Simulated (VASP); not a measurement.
# SbW2 (Fm-3m) in VASP: notebook

One crystal, SbW2, is run at these levels: PBE, PBEsol; tasks: relaxation of cell and atoms.

All numbers are computed with VASP 6.6.1; they aren't measurements. Logs are shortened: lines on timing, memory, paths and dates and some standing lists are left out, and cuts for length are marked.

## (1) The structure

The structure is cubic, space group Fm-3m (No. 225). The conventional cell has a = 6.266 Å, b = 6.266 Å, c = 6.266 Å, α = 90.00°, β = 90.00°, γ = 90.00°. Around Sb (site symmetry m-3m) lie 8 W at 2.71 Å. Around W (site symmetry -43m) lie 4 Sb at 2.71 Å.

The cell was built by a generator and needn't be a form met in nature.

## (2) Relaxation of cell and atoms, PBE

The input, INCAR:

```
SYSTEM = SbW2
  PREC = Accurate
  ENCUT = 600
  EDIFF = 1E-6
  ISMEAR = -1
  SIGMA = 0.05
  LREAL = .False.
  LASPH = .True.
  NELM = 100
  ALGO = Fast
  ISIF = 3
  LWAVE = .False.
  LCHARG = .False.
  GGA = PE
  IBRION = 2
  NSW = 60
  EDIFFG = -0.02
```

The input, KPOINTS:

```
regular mesh
0
Gamma
  7 7 7
  0 0 0
```

The input, POSCAR:

```
SbW2
1.0
    0.0000000000      3.1330100000      3.1330100000
    3.1330100000      0.0000000000      3.1330100000
    3.1330100000      3.1330100000      0.0000000000
Sb W
1 2
Direct
    0.5000000000      0.5000000000      0.5000000000
    0.2500000000      0.2500000000      0.2500000000
    0.7500000000      0.7500000000      0.7500000000
```

Potentials or basis: VASP PAW PBE potentials, release 64 (Sb, W_sv).

On the command line:

```bash
$ cat potpaw_PBE.64/Sb/POTCAR potpaw_PBE.64/W_sv/POTCAR > POTCAR
$ mpirun -np 1 vasp_std > vasp.out
```

OUTCAR:

```text
SYSTEM = SbW2
   PREC = Accurate
   ENCUT = 600
   EDIFF = 1E-6
   ISMEAR = -1
   LREAL = .False.
   LASPH = .True.
   NELM = 100
   ISIF = 3
   GGA = PE
   IBRION = 2
   NSW = 60
   EDIFFG = -0.02

 ion  position               nearest neighbor table
   1  0.500  0.500  0.500-   2 2.71   2 2.71   2 2.71   3 2.71   3 2.71   3 2.71   3 2.71   2 2.71

   2  0.250  0.250  0.250-   1 2.71   1 2.71   1 2.71   1 2.71   3 3.13   3 3.13   3 3.13   3 3.13
                             3 3.13   3 3.13
   3  0.750  0.750  0.750-   1 2.71   1 2.71   1 2.71   1 2.71   2 3.13   2 3.13   2 3.13   2 3.13
                             2 3.13   2 3.13

  LATTYP: Found a face centered cubic cell.
 ALAT       =     6.2660200000

  Lattice vectors:

 A1 = (   0.0000000000,   3.1330100000,   3.1330100000)
 A2 = (   3.1330100000,   0.0000000000,   3.1330100000)
 A3 = (   3.1330100000,   3.1330100000,   0.0000000000)

Analysis of symmetry for initial positions (statically):
=====================================================================
 Subroutine PRICEL returns:
 Original cell was already a primitive cell.

 Routine SETGRP: Setting up the symmetry group for a
 face centered cubic supercell.

 Subroutine GETGRP returns: Found 48 space group operations
 (whereof 48 operations were pure point group operations)
 out of a pool of 48 trial point group operations.

The static configuration has the point symmetry O_h .

Analysis of symmetry for dynamics (positions and initial velocities):
=====================================================================
 Subroutine PRICEL returns:
 Original cell was already a primitive cell.

 Routine SETGRP: Setting up the symmetry group for a
 face centered cubic supercell.

 Subroutine GETGRP returns: Found 48 space group operations
 (whereof 48 operations were pure point group operations)
 out of a pool of 48 trial point group operations.

The dynamic configuration has the point symmetry O_h .

 Subroutine INISYM returns: Found 48 space group operations
 (whereof 48 operations are pure point group operations),
 and found     1 'primitive' translations

----------------------------------------------------------------------------------------

                                     Primitive cell

  volume of cell :      61.5057

  direct lattice vectors                    reciprocal lattice vectors
[... 74 lines left out ...]
 SYSTEM =  SbW2
   PREC   = accura    normal or accurate (medium, high low for compatibility)
   ISTART =      0    job   : 0-new  1-cont  2-samecut
   ICHARG =      2    charge: 1-file 2-atom 10-const
   ISPIN  =      1    spin polarized calculation?
   LNONCOLLINEAR =      F non collinear calculations
   LSORBIT =      F    spin-orbit coupling
   LASPH  =      T    aspherical Exc in radial PAW
   ENCUT  =  600.0 eV  44.10 Ry    6.64 a.u.   8.85  8.85  8.85*2*pi/ulx,y,z
   NELM   =    100;   NELMIN=  2; NELMDL= -5     # of ELM steps
   EDIFF  = 0.1E-05   stopping-criterion for ELM
   LREAL  =      F    real-space projection
   EDIFFG = -.2E-01   stopping-criterion for IOM
   NSW    =     60    number of steps for IOM
   IBRION =      2    ionic relax: 0-MD 1-quasi-New 2-CG
   NFREE  =      1    steps in history (QN), initial steepest desc. (CG)
   ISIF   =      3    stress and relaxation
   ISYM   =      2    0-nonsym 1-usesym 2-fastsym
   POTIM  = 0.5000    time-step for ionic-motion
   TEBEG  =    0.0;   TEEND  =   0.0 temperature during run
   PSTRESS=    0.0 pullay stress
   NELECT =      33.0000    total number of electrons
   NUPDOWN=      -1.0000    fix difference up-down
   EMIN   =  10.00;   EMAX   =-10.00  energy-range for DOS
   EFERMI =   0.00;   METHOD = LEGACY
   ISMEAR =    -1;   SIGMA  =   0.05  broadening in eV -4-tet -1-fermi 0-gaus
   EFERMI_NEDOS =   21; number of points for ismear=-14 and -15
   IALGO  =     68    algorithm
   IMIX   =      4    mixing-type and parameters
     AMIX     =   0.40;   BMIX     =  1.00
     AMIX_MAG =   1.60;   BMIX_MAG =  1.00
  volume/ion in A,a.u.               =      20.50       138.35
  Fermi-wavevector in a.u.,A,eV,Ry     =   1.330274  2.513853 24.077255  1.769628
  Thomas-Fermi vector in A             =   2.459373
   LORBIT       =      0    0 simple, 1 ext, 2 COOP (PROOUT), +10 PAW based schemes
   GGA     = PE    functional components
   LHFCALC =     F    Hartree Fock is set to
   AEXX    =    0.0000 exact exchange contribution
   IVDW    =     0    specifies the selected vdW correction
   LEPSILON=     F    determine dielectric tensor
   LRPA    =     F    only Hartree local field effects (RPA)
 conjugate gradient relaxation of ions
 non-spin polarized calculation
 RMM-DIIS sequential band-by-band and
  energy-cutoff  :      600.00
  volume of cell :       61.51
 maximum number of plane-waves:      2085
   NGX = 17   NGY = 17   NGZ = 17

--------------------------------------- Ionic step        1  -------------------------------------------

 number of electron      33.0000001 magnetization

 Free energy of the ion-electron system (eV)
  ---------------------------------------------------
  ext. energy  EPLUGINS =         0.00000000
  ---------------------------------------------------
  free energy    TOTEN  =       -25.60028583 eV

  energy without entropy =      -25.56467322  energy(sigma->0) =      -25.58247952

------------------------ aborting loop because EDIFF is reached ----------------------------------------

  FORCE on cell =-STRESS in cart. coord.  units (eV):
  Direction    XX          YY          ZZ          XY          YZ          ZX
  --------------------------------------------------------------------------------------
  -------------------------------------------------------------------------------------
  Total        0.0795877      0.0795877      0.0795877     -0.0000000     -0.0000000      0.0000000
  in kB        2.0732009      2.0732009      2.0732009     -0.0000000     -0.0000000      0.0000000
  external PRESSURE =       2.0732009 kB  Pullay stress =       0.0000000 kB
[... 61 lines left out ...]
--------------------------------------- Ionic step        3  -------------------------------------------

 number of electron      33.0000001 magnetization

 Free energy of the ion-electron system (eV)
  ---------------------------------------------------
  ext. energy  EPLUGINS =         0.00000000
  ---------------------------------------------------
  free energy    TOTEN  =       -25.60034003 eV

  energy without entropy =      -25.56464575  energy(sigma->0) =      -25.58249289

 E-fermi :   9.3213     XC(G=0): -11.7436

 val. band max:        9.3027566619   @ k =  -0.4286   0.1429   0.0000
 cond. band min:       9.3295054933   @ k =   0.2857   0.2857   0.0000
 fundamental gap:      0.0267488313
 Fermi energy:         9.3212702021

 k-point     1 :       0.0000    0.0000    0.0000
  band No.  band energies     occupation
      1     -64.7540      2.00000
      2     -64.7241      2.00000
      3     -29.0543      2.00000
      4     -29.0543      2.00000
      5     -29.0543      2.00000
      6     -28.8679      2.00000
[... 479 lines left out ...]
  FREE ENERGIE OF THE ION-ELECTRON SYSTEM (eV)
  ---------------------------------------------------
  free  energy   TOTEN  =       -25.6003400327 eV

  energy  without entropy=      -25.5646457541  energy(sigma->0) =      -25.58249289

 reached required accuracy - stopping structural energy minimisation
```

OSZICAR:

```text
N       E                     dE             d eps       ncg     rms          rms(c)
DAV:   1     0.373506707601E+03    0.37351E+03   -0.20451E+04   832   0.186E+03
DAV:   2    -0.105831311811E+02   -0.38409E+03   -0.37770E+03   896   0.516E+02
DAV:   3    -0.261459807053E+02   -0.15563E+02   -0.14648E+02   996   0.968E+01
[... 28 lines left out ...]
RMM:   3    -0.256003279236E+02    0.15842E-03   -0.28315E-03   856   0.360E-01    0.111E-01
RMM:   4    -0.256003643331E+02   -0.36409E-04   -0.49689E-04   814   0.155E-01    0.681E-02
RMM:   5    -0.256003358352E+02    0.28498E-04   -0.21154E-04   851   0.113E-01    0.424E-03
RMM:   6    -0.256003408813E+02   -0.50460E-05   -0.54953E-05   964   0.477E-02    0.150E-02
RMM:   7    -0.256003400327E+02    0.84854E-06   -0.60198E-06   645   0.205E-02
   3 F= -.25600340E+02 E0= -.25582493E+02  d E =-.542030E-04
```

Run time: 33 s. Hardware: 1 thread of Intel Xeon 6975P-C (Granite Rapids), shared host; peak memory 0.22 GiB.

What came out:

- Free energy: -25.6003 eV
- Relaxed volume: 20.53 Å³/atom
- Relaxed cell: a = 4.432 Å, b = 4.432 Å, c = 4.432 Å, α = 60.00°, β = 60.00°, γ = 60.00°
- Space group after relaxing (to 0.05 Å): Fm-3m (No. 225)
- Energy gained by relaxing: 0.0 meV/atom
- Ionic steps: 3
- Pressure after relaxing: 0.1 GPa

Final structure:
```
Sb W
1.0
     0.00000    3.13419    3.13419
     3.13419    0.00000    3.13419
     3.13419    3.13419    0.00000
Sb W
1 2
Direct
  0.50000 0.50000 0.50000
  0.25000 0.25000 0.25000
  0.75000 0.75000 0.75000
```

Levels at points of the mesh, in eV from the Fermi level:
```tsv
k point	band 13	band 14	band 15	band 16	band 17	band 18	band 19	band 20
(0.00, 0.00, 0.00)	-3.03	-3.03	0.83	1.65	1.65	1.65	3.51	3.51
```

Caveat: the bands computed are all filled at some k points, so no gap is given. The run has no spin-orbit coupling, so splittings on Sb, W are missing.

## (3) Relaxation of cell and atoms, PBEsol

INCAR, as its differences from that of step 2:

```diff
@@ -13,3 +13,3 @@
   LCHARG = .False.
-  GGA = PE
+  GGA = PS
   IBRION = 2
```

KPOINTS is that of step 2.

POSCAR is that of step 2.

Potentials or basis: VASP PAW PBE potentials, release 64 (Sb, W_sv).

On the command line:

```bash
$ cat potpaw_PBE.64/Sb/POTCAR potpaw_PBE.64/W_sv/POTCAR > POTCAR
$ mpirun -np 1 vasp_std > vasp.out
```

Run time: 53 s. Hardware: 1 thread of Intel Xeon 6975P-C (Granite Rapids), shared host; peak memory 0.22 GiB.

It converged, with:

* Free energy: -27.6954 eV
* Relaxed volume: 19.92 Å³/atom
* Relaxed cell: a = 4.389 Å, b = 4.389 Å, c = 4.389 Å, α = 60.00°, β = 60.00°, γ = 60.00°
* Space group after relaxing (to 0.05 Å): Fm-3m (No. 225)
* Energy gained by relaxing: 9.8 meV/atom
* Ionic steps: 3
* Pressure after relaxing: -0.1 GPa

Step by step:
```tsv
step	energy change (eV)	largest force (eV/Å)	pressure (GPa)	volume (Å³)
1	0.0000	0.0000	-5.16	61.51
2	0.1391	0.0000	14.60	55.81
3	-0.0294	0.0000	-0.14	59.77
```

Final structure:
```
CELL_PARAMETERS angstrom
0.00000 3.10329 3.10329
3.10329 0.00000 3.10329
3.10329 3.10329 0.00000
ATOMIC_POSITIONS crystal
Sb 0.50000 0.50000 0.50000
W 0.25000 0.25000 0.25000
W 0.75000 0.75000 0.75000
```

Levels at points of the mesh, in eV from the Fermi level:
```tsv
k point	band 13	band 14	band 15	band 16	band 17	band 18	band 19	band 20
(0.00, 0.00, 0.00)	-3.13	-3.13	0.92	1.74	1.74	1.74	3.70	3.70
```

Caveat: the bands computed are all filled at some k points, so no gap is given; the PAW data sets were made with another functional, which shifts forces and pressure a little. Spin-orbit coupling is left out, which matters for the levels of Sb, W.

A second look at the settings:

There is a warning in the output of the VASP runs behind these results:

```
Your highest band is occupied at some k-points! Unless you are
performing a calculation for an insulator or semiconductor, without
unoccupied bands, you have included TOO FEW BANDS!! Please increase
the parameter NBANDS in file INCAR to ensure that the highest band
is unoccupied at all k-points. It is always recommended to include
a few unoccupied bands to accelerate the convergence of
molecular-dynamics runs (even for insulators or semiconductors),
since the presence of unoccupied bands improves wavefunction
prediction and helps to suppress 'band-crossings'.
```

With so few bands the highest one wasn't always empty. A run without an empty band can't tell whether further states should be occupied, and if they should, its results are off.

Each run in the table below was done again with the change shown and all else as before. The warning no longer appears.

| run | change | quantity | first run | second run |
| --- | --- | --- | --- | --- |
| SbW2, PBEsol, 7×7×7 mesh | NBANDS default → 28 | relaxed volume per atom (Å³) | 19.92 | 19.92 |
| SbW2, PBE, 7×7×7 mesh | NBANDS default → 28 | relaxed volume per atom (Å³) | 20.53 | 20.53 |

The values in the table hardly move, which could only be known by checking.

All runs used VASP 6.6.1, the later ones in a build with local bug fixes. The second runs took 73 s to 86 s each on one core of an Intel Xeon, on a shared host.
